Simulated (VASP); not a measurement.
# Bi2Se3 (Paraguanajuatite) with PBEsol: from relaxation to properties, part 5 of 8

Aim: relax Bi2Se3 (Paraguanajuatite) with PBEsol, compute its properties on that cell and hold them against experiment. The start is a cell from a database of measured crystal structures.

VASP 6.6.1, plane waves and PAW; the level of theory is named at each step.

So far, gap on the k-mesh (eV): step 2 (full relaxation (PBEsol)) 0.112; step 5 (density of states (PBEsol)) 0.105. The relaxed cell has a = 4.129, c = 28.557 Å (conventional setting).

**8. Electric field gradients (PBEsol)**

Level of this step: PBEsol; plane waves and PAW (Bi_d, Se) (VASP).

Field gradients probe how far the charge around each nucleus departs from cubic symmetry; LASPH keeps the non-spherical terms inside the spheres.

The input, INCAR:

```
SYSTEM = Bi2Se3
PREC = Accurate
ENCUT = 400
EDIFF = 1E-07
NELM = 100
ISMEAR = 0
SIGMA = 0.05
LREAL = .FALSE.
ALGO = Normal
GGA = PS
NBANDS = 30
LORBIT = 11
LWAVE = .FALSE.
LCHARG = .FALSE.
KPAR = 4
LEFG = .TRUE.
LASPH = .TRUE.
```

The input, POSCAR:

```
Bi2Se3
1.0
    2.0646299843      1.1920146772      9.5190895912
   -2.0646299843      1.1920146772      9.5190895912
    0.0000000000     -2.3840293544      9.5190895912
Bi Se
2 3
Direct
    0.4002354386      0.4002354386      0.4002354386
    0.5997645614      0.5997645614      0.5997645614
    0.0000000000      0.0000000000      0.0000000000
    0.2113660863      0.2113660863      0.2113660863
    0.7886339137      0.7886339137      0.7886339137
```

The input, KPOINTS:

```
Automatic mesh
0
Gamma
6 6 6
0 0 0
```

The projector-augmented-wave data sets are Bi_d and Se (PBE family, release 64).

Command:

```console
mpirun -np 4 vasp_std
```

Log:

```text
[... set-up lines as in an earlier step ...]
 entering main loop
       N       E                     dE             d eps       ncg     rms          rms(c)
DAV:   1     0.428860995145E+03    0.42886E+03   -0.20099E+04  1920   0.139E+03
DAV:   2     0.267693447923E+02   -0.40209E+03   -0.38907E+03  2046   0.383E+02
DAV:   3    -0.208226156221E+02   -0.47592E+02   -0.45276E+02  2476   0.145E+02
DAV:   4    -0.227057043609E+02   -0.18831E+01   -0.18656E+01  2254   0.303E+01
DAV:   5    -0.227723419017E+02   -0.66638E-01   -0.66603E-01  2588   0.572E+00    0.508E+00
DAV:   6    -0.220559006852E+02    0.71644E+00   -0.11363E+00  2488   0.765E+00    0.323E+00
DAV:   7    -0.220517490583E+02    0.41516E-02   -0.32894E-01  2176   0.251E+00    0.164E+00
DAV:   8    -0.220532674174E+02   -0.15184E-02   -0.46822E-02  2494   0.113E+00    0.506E-01
DAV:   9    -0.220525771855E+02    0.69023E-03   -0.23194E-03  2430   0.467E-01    0.116E-01
DAV:  10    -0.220526690727E+02   -0.91887E-04   -0.14412E-03  2132   0.191E-01    0.477E-02
DAV:  11    -0.220526911454E+02   -0.22073E-04   -0.16323E-04  2394   0.767E-02    0.289E-02
DAV:  12    -0.220527021168E+02   -0.10971E-04   -0.28903E-05  2392   0.277E-02    0.696E-03
DAV:  13    -0.220527024625E+02   -0.34569E-06   -0.39732E-06  2474   0.166E-02    0.278E-03
DAV:  14    -0.220527024426E+02    0.19987E-07   -0.47983E-07  1844   0.429E-03
ion   1
     0.0000000     0.0000000    -0.0000000     0.2207996     0.0000000     0.0000000
     0.0000690     0.0000000    -0.0000000     0.2207996     0.0000000     0.0000000
     0.0000950     0.0000000    -0.0000000     0.2207996     0.0000000     0.0000000
     0.0001308     0.0000000    -0.0000000     0.2207996     0.0000000     0.0000000
     0.0001801     0.0000000    -0.0000000     0.2207995     0.0000000     0.0000000

     0.0000000     0.0000000    -0.0000000    -1.7775546    -0.0000000     0.0000001
     0.0000690     0.0000000    -0.0000000    -1.7631847    -0.0000000     0.0000001
     0.0000950     0.0000000    -0.0000000    -1.7561332    -0.0000000     0.0000001
     0.0001308     0.0000000    -0.0000000    -1.7452649    -0.0000000     0.0000001
     0.0001801     0.0000000    -0.0000000    -1.7285952    -0.0000000     0.0000001

ion   2
     0.0000000    -0.0000000    -0.0000000     0.2207996     0.0000000     0.0000000
     0.0000690    -0.0000000    -0.0000000     0.2207996     0.0000000     0.0000000
     0.0000950    -0.0000000    -0.0000000     0.2207996     0.0000000     0.0000000
     0.0001308    -0.0000000    -0.0000000     0.2207996     0.0000000     0.0000000
     0.0001801    -0.0000000    -0.0000000     0.2207995     0.0000000     0.0000000

     0.0000000     0.0000000    -0.0000000    -1.7775546     0.0000000     0.0000001
     0.0000690     0.0000000    -0.0000000    -1.7631847     0.0000000     0.0000001
     0.0000950     0.0000000    -0.0000000    -1.7561332     0.0000000     0.0000001
     0.0001308     0.0000000    -0.0000000    -1.7452649     0.0000000     0.0000001
     0.0001801     0.0000000    -0.0000000    -1.7285952     0.0000000     0.0000001

ion   3
     0.0000000     0.0000000    -0.0000000    -0.9902220    -0.0000000     0.0000000
     0.0000499     0.0000000    -0.0000000    -0.9902220    -0.0000000     0.0000000
     0.0000687     0.0000000    -0.0000000    -0.9902220    -0.0000000     0.0000000
     0.0000946     0.0000000    -0.0000000    -0.9902220    -0.0000000     0.0000000
     0.0001302     0.0000000    -0.0000000    -0.9902220    -0.0000000     0.0000000

     0.0000000     0.0000000    -0.0000000   -53.6350081    -0.0000000     0.0000000
     0.0000499     0.0000000    -0.0000000   -53.6327318    -0.0000000     0.0000000
     0.0000687     0.0000000    -0.0000000   -53.6314584    -0.0000000     0.0000000
     0.0000946     0.0000000    -0.0000000   -53.6293965    -0.0000000     0.0000000
     0.0001302     0.0000000    -0.0000000   -53.6260741    -0.0000000     0.0000000

ion   4
     0.0000000    -0.0000000    -0.0000000    -0.1641509    -0.0000000     0.0000000
     0.0000499    -0.0000000    -0.0000000    -0.1641509    -0.0000000     0.0000000
     0.0000687    -0.0000000    -0.0000000    -0.1641509    -0.0000000     0.0000000
     0.0000946    -0.0000000    -0.0000000    -0.1641509    -0.0000000     0.0000000
     0.0001302    -0.0000000    -0.0000000    -0.1641509    -0.0000000     0.0000000

     0.0000000    -0.0000000    -0.0000000     2.3346394    -0.0000000     0.0000000
     0.0000499    -0.0000000    -0.0000000     2.3346162    -0.0000000     0.0000000
     0.0000687    -0.0000000    -0.0000000     2.3346093    -0.0000000     0.0000000
     0.0000946    -0.0000000    -0.0000000     2.3346019    -0.0000000     0.0000000
     0.0001302    -0.0000000    -0.0000000     2.3345962    -0.0000000     0.0000000

ion   5
     0.0000000    -0.0000000    -0.0000000    -0.1641509    -0.0000000     0.0000000
     0.0000499    -0.0000000    -0.0000000    -0.1641509    -0.0000000     0.0000000
     0.0000687    -0.0000000    -0.0000000    -0.1641509    -0.0000000     0.0000000
     0.0000946    -0.0000000    -0.0000000    -0.1641509    -0.0000000     0.0000000
     0.0001302    -0.0000000    -0.0000000    -0.1641509    -0.0000000     0.0000000

     0.0000000    -0.0000000    -0.0000000     2.3346394    -0.0000000     0.0000000
     0.0000499    -0.0000000    -0.0000000     2.3346162    -0.0000000     0.0000000
     0.0000687    -0.0000000    -0.0000000     2.3346093    -0.0000000     0.0000000
     0.0000946    -0.0000000    -0.0000000     2.3346019    -0.0000000     0.0000000
     0.0001302    -0.0000000    -0.0000000     2.3345962    -0.0000000     0.0000000

   1 F= -.22052702E+02 E0= -.22052666E+02  d E =-.733504E-04
```

Run time: 52 s. Hardware: 4 MPI ranks of Intel Xeon 6975P-C (Granite Rapids), shared host; peak memory 2.2 GiB.

From OUTCAR (step 8):

```text
   NELECT =      48.0000    total number of electrons

 E-fermi :   5.0146

 k-point     1 :       0.0000    0.0000    0.0000
  band No.  band energies     occupation
    ...
     20       3.1006      2.00000
     21       3.1006      2.00000
     22       3.7221      2.00000
     23       3.7221      2.00000
     24       4.9582      1.88901
     25       5.0709      0.11099
     26       6.2716      0.00000
     27       6.2716      0.00000
     28       7.0413      0.00000
     29       7.6561      0.00000
    ...

  Total       -0.0024750     -0.0024750     -0.0197055      0.0000000     -0.0000000      0.0000000
  in kB       -0.0282111     -0.0282111     -0.2246094      0.0000000     -0.0000000      0.0000000
  external PRESSURE =      -0.0936772 kB  Pullay stress =       0.0000000 kB

 POSITION                                       TOTAL-FORCE (eV/Angst)
 -----------------------------------------------------------------------------------
      0.00000      0.00000     11.42963         0.000000     -0.000000      0.007583
      0.00000      0.00000     17.12764         0.000000      0.000000     -0.007583
      0.00000      0.00000      0.00000         0.000000     -0.000000     -0.000000
      0.00000      0.00000      6.03604         0.000000      0.000000     -0.008673
      0.00000      0.00000     22.52123         0.000000      0.000000      0.008673
 -----------------------------------------------------------------------------------
    total drift:                               -0.000000     -0.000000      0.000000

  FREE ENERGIE OF THE ION-ELECTRON SYSTEM (eV)
  ---------------------------------------------------
  free  energy   TOTEN  =       -22.0527024426 eV

  energy  without entropy=      -22.0526290922  energy(sigma->0) =      -22.05266577

 Electric field gradients after diagonalization (V/A^2)
 (convention: |V_zz| > |V_xx| > |V_yy|)
----------------------------------------------------------------------
 ion       V_xx      V_yy      V_zz     asymmetry (V_yy - V_xx)/ V_zz
----------------------------------------------------------------------
   1      -1.108    -1.108     2.217       0.000
   2      -1.108    -1.108     2.217       0.000
   3     -33.878   -33.878    67.757       0.000
   4       1.553     1.553    -3.106       0.000
   5       1.553     1.553    -3.106       0.000
----------------------------------------------------------------------

[... 8 parts as in an earlier step ...]

[... 9 further parts left out ...]
```

This step gave:

| Quantity | Value |
| --- | --- |
| SCF cycles | 14 |
| bands | 30 |
| irreducible k-points | 32 |
| Fermi energy | 5.015 eV |
| pressure | -0.009368 GPa |
| gap on the k-mesh | 0.1127 eV |
| least direct gap on the k-mesh | 0.1127 eV |

Electric field gradients, by row:

| atom | Vxx (V/Å²) | Vyy (V/Å²) | Vzz (V/Å²) | asymmetry |
| --- | --- | --- | --- | --- |
| Bi1 | -1.108 | -1.108 | 2.217 | 0 |
| Bi2 | -1.108 | -1.108 | 2.217 | 0 |
| Se3 | -33.88 | -33.88 | 67.76 | 0 |
| Se4 | 1.553 | 1.553 | -3.106 | 0 |
| Se5 | 1.553 | 1.553 | -3.106 | 0 |

The largest gradient, 67.76 V/Å², sits on Se3; the stable nuclei of Se have no quadrupole moment in their ground state, so NMR and NQR don't see it.

**9. Core levels (PBEsol)**

Core levels shift with the potential at each site, so they tell like atoms on unlike sites apart.

INCAR: that of step 8 with these lines changed.

```diff
@@ -3,3 +3,3 @@
 ENCUT = 400
-EDIFF = 1E-07
+EDIFF = 1E-06
 NELM = 100
@@ -15,3 +15,2 @@
 KPAR = 4
-LEFG = .TRUE.
-LASPH = .TRUE.
+ICORELEVEL = 1
```

POSCAR is that of step 8.

KPOINTS is that of step 8.

Command:

```console
mpirun -np 4 vasp_std
```

Log:

```text
[... set-up lines as in an earlier step ...]
 entering main loop
       N       E                     dE             d eps       ncg     rms          rms(c)
[... 2 cycles as in an earlier step ...]
DAV:   3    -0.208226156222E+02   -0.47592E+02   -0.45276E+02  2476   0.145E+02
DAV:   4    -0.227057043610E+02   -0.18831E+01   -0.18656E+01  2254   0.303E+01
[... 1 cycle as in an earlier step ...]
DAV:   6    -0.220545287733E+02    0.71781E+00   -0.11360E+00  2488   0.764E+00    0.322E+00
DAV:   7    -0.220500543102E+02    0.44745E-02   -0.33005E-01  2176   0.252E+00    0.163E+00
DAV:   8    -0.220514636135E+02   -0.14093E-02   -0.46611E-02  2494   0.113E+00    0.505E-01
DAV:   9    -0.220507674165E+02    0.69620E-03   -0.23158E-03  2438   0.467E-01    0.117E-01
DAV:  10    -0.220508594325E+02   -0.92016E-04   -0.14379E-03  2132   0.192E-01    0.482E-02
DAV:  11    -0.220508819410E+02   -0.22509E-04   -0.16610E-04  2394   0.774E-02    0.290E-02
DAV:  12    -0.220508931364E+02   -0.11195E-04   -0.28687E-05  1920   0.276E-02    0.735E-03
DAV:  13    -0.220508935245E+02   -0.38811E-06   -0.44794E-06  1872   0.195E-02
   1 F= -.22050894E+02 E0= -.22050856E+02  d E =-.742208E-04
```

Wall time 47 s (4 MPI ranks); peak memory 2.2 GiB; 3.1 min of CPU time.

Parts of OUTCAR (step 9):

```text
   NELECT =      48.0000    total number of electrons

 the core state eigenenergies are
   1-  1s -90630.7995  2s -16273.5086  2p -13913.8752  3s  -3921.4600  3p  -3247.6892
       3d  -2572.6117  4s   -893.1952  4p   -672.5274  4d   -420.7652  4f   -143.5437
       5s   -148.6470  5p    -86.7452
   2-  1s -90630.7995  2s -16273.5086  2p -13913.8752  3s  -3921.4600  3p  -3247.6892
       3d  -2572.6117  4s   -893.1952  4p   -672.5274  4d   -420.7652  4f   -143.5437
       5s   -148.6470  5p    -86.7452
   3-  1s -12492.4189  2s  -1595.9313  2p  -1402.2805  3s   -202.6004  3p   -142.0716
       3d    -42.2587
   4-  1s -12492.5801  2s  -1596.0729  2p  -1402.4253  3s   -202.7126  3p   -142.1831
       3d    -42.3669
   5-  1s -12492.5801  2s  -1596.0729  2p  -1402.4253  3s   -202.7126  3p   -142.1831
       3d    -42.3669

 E-fermi :   5.0142

 k-point     1 :       0.0000    0.0000    0.0000
  band No.  band energies     occupation
    ...
     20       3.1008      2.00000
     21       3.1008      2.00000
     22       3.7223      2.00000
     23       3.7223      2.00000
     24       4.9581      1.88734
     25       5.0703      0.11266
     26       6.2710      0.00000
     27       6.2710      0.00000
     28       7.0403      0.00000
     29       7.6556      0.00000
    ...

  Total        0.0006844      0.0006844     -0.0207954      0.0000000     -0.0000000      0.0000000
  in kB        0.0078006      0.0078006     -0.2370323      0.0000000     -0.0000000      0.0000000
  external PRESSURE =      -0.0738104 kB  Pullay stress =       0.0000000 kB

 POSITION                                       TOTAL-FORCE (eV/Angst)
 -----------------------------------------------------------------------------------
      0.00000      0.00000     11.42963        -0.000000     -0.000000      0.007628
      0.00000      0.00000     17.12764        -0.000000      0.000000     -0.007628
      0.00000      0.00000      0.00000         0.000000     -0.000000     -0.000000
      0.00000      0.00000      6.03604        -0.000000     -0.000000     -0.009228
      0.00000      0.00000     22.52123        -0.000000      0.000000      0.009228
 -----------------------------------------------------------------------------------
    total drift:                               -0.000000     -0.000000      0.000000

  FREE ENERGIE OF THE ION-ELECTRON SYSTEM (eV)
  ---------------------------------------------------
  free  energy   TOTEN  =       -22.0508935245 eV

  energy  without entropy=      -22.0508193037  energy(sigma->0) =      -22.05085641

[... 10 parts as in an earlier step ...]

[... 6 further parts left out ...]
```

These are scalar-relativistic Kohn-Sham levels of the ground state, with no core hole, so they are not binding energies.

Numbers from this step:

* SCF cycles: 13
* Fermi energy: 5.014 eV
* pressure: -0.007381 GPa
* gap on the k-mesh: 0.1122 eV
* least direct gap on the k-mesh: 0.1122 eV

Kohn-Sham core levels. Core levels, by row, the first 40 of 42 rows:

| atom | shell | level below the valence-band top (eV) |
| --- | --- | --- |
| Bi1 | 1s | 90636 |
| Bi1 | 2s | 16278 |
| Bi1 | 2p | 13919 |
| Bi1 | 3s | 3926 |
| Bi1 | 3p | 3253 |
| Bi1 | 3d | 2578 |
| Bi1 | 4s | 898.2 |
| Bi1 | 4p | 677.5 |
| Bi1 | 4d | 425.7 |
| Bi1 | 4f | 148.5 |
| Bi1 | 5s | 153.6 |
| Bi1 | 5p | 91.7 |
| Bi2 | 1s | 90636 |
| Bi2 | 2s | 16278 |
| Bi2 | 2p | 13919 |
| Bi2 | 3s | 3926 |
| Bi2 | 3p | 3253 |
| Bi2 | 3d | 2578 |
| Bi2 | 4s | 898.2 |
| Bi2 | 4p | 677.5 |
| Bi2 | 4d | 425.7 |
| Bi2 | 4f | 148.5 |
| Bi2 | 5s | 153.6 |
| Bi2 | 5p | 91.7 |
| Se3 | 1s | 12497 |
| Se3 | 2s | 1601 |
| Se3 | 2p | 1407 |
| Se3 | 3s | 207.6 |
| Se3 | 3p | 147 |
| Se3 | 3d | 47.22 |
| Se4 | 1s | 12498 |
| Se4 | 2s | 1601 |
| Se4 | 2p | 1407 |
| Se4 | 3s | 207.7 |
| Se4 | 3p | 147.1 |
| Se4 | 3d | 47.33 |
| Se5 | 1s | 12498 |
| Se5 | 2s | 1601 |
| Se5 | 2p | 1407 |
| Se5 | 3s | 207.7 |

The Se 2p level differs by about 0.1 eV between unlike sites.

(Part 5 of 8 ends here.)

[Lines on the potential files, build, host, timing and source positions are cut from VASP's logs without a mark.]

[Logs are printed without paths, hosts, clocks, repeated set-up lines and the standing remarks that a program may print on its own settings, such as how far it seeks lower states.]

[Hosts, paths, dates, database ids (printed as entryN), source tags and the programs' standing remarks are cut or masked in the printed files.]

[In band tables of VASP the shares of atoms and orbitals are scaled to a sum of 1 inside the atoms' spheres.]
